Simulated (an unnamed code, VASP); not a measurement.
**Two plane-wave programs on Si5S**

```
Si S
1.0
     2.68091    0.00000    0.00000
    -1.34045    2.32173    0.00000
     0.00000    0.00000   14.15096
Si S
5 1
Direct
  0.66667 0.33333 0.82046
  0.33333 0.66667 0.66611
  0.66667 0.33333 0.50000
  0.33333 0.66667 0.33389
  0.66667 0.33333 0.17954
  0.33333 0.66667 0.00000
```

Change from the starting cell: species swapped into the CeMg5 type (P-6m2, No. 187).

Alike in both runs: task relaxation of cell and atoms; functional PBE; k mesh 6 × 6 × 2; occupations gaussian, width 0.1 eV; no spin polarisation.

```csv
,VASP,unnamed code
version,VASP 6.6.1,unnamed code
potentials or method,"VASP PAW PBE potentials, release 64 (Si, S), cutoff 600 eV","scalar-relativistic, plane waves, PAW"
valence electrons in the cell,26,26
```

The unnamed code gave:

| Quantity | Value |
| --- | --- |
| gap on the k mesh at the Fermi level, each at its own relaxed structure (eV) | none |
| relaxed volume (Å³/atom) | 15.69 |
| relaxed length of the cell vector where the two differ most in proportion (Å) | 16.340 |

Problem. Estimate VASP's values.

Solution. gap on the k mesh at the Fermi level, each at its own relaxed structure (eV): none; relaxed volume (Å³/atom): 14.75; relaxed length of the cell vector where the two differ most in proportion (Å): 14.099.

A gap of «none» marks a metal or a gap that the smearing closes.

The k mesh is coarse, so the values compare programs but aren't converged. Noted on VASP's run: too few bands were computed for a metal, which may touch its energy and stress.

How long it took:

- unnamed code: 21 s of wall time on 1 thread of an Intel Xeon 6975P-C (Granite Rapids), started by `dft run input.yaml --threads 1 --pin off --max-ram 2560MiB --backend cpu --events-out ev --progress --plain --runs-dir out`.

Each run was timed once on a host shared with other jobs, which can slow it. The unnamed code's time covers its whole relaxation, of 14 steps. The unnamed code was a development build.

Refining the calculation:

The output of the VASP run above holds a warning:

```
Your highest band is occupied at some k-points! Unless you are
performing a calculation for an insulator or semiconductor, without
unoccupied bands, you have included TOO FEW BANDS!! Please increase
the parameter NBANDS in file INCAR to ensure that the highest band
is unoccupied at all k-points. It is always recommended to include
a few unoccupied bands to accelerate the convergence of
molecular-dynamics runs (even for insulators or semiconductors),
since the presence of unoccupied bands improves wavefunction
prediction and helps to suppress 'band-crossings'.
```

With 17 bands the highest one wasn't always empty. A run without an empty band can't tell whether further states should be occupied, and if they should, its results are off.

So the calculation was run again with this line in the INCAR, all else as before:

```
NBANDS = 24
```

The warning no longer appears.

|  | first run | second run |
| --- | --- | --- |
| energy per atom, σ → 0 (eV) | -4.5281 | -4.6203 |
| relaxed volume per atom (Å³) | 14.75 | 15.72 |
| relaxed length of the third cell vector (Å) | 14.099 | 16.377 |

The two relaxations end in noticeably different cells, so the difference may come largely from reaching another minimum, and not from the setting alone. The second run's values belong to that other cell.

Both runs used VASP 6.6.1, the later one in a build with local bug fixes that don't change this comparison.
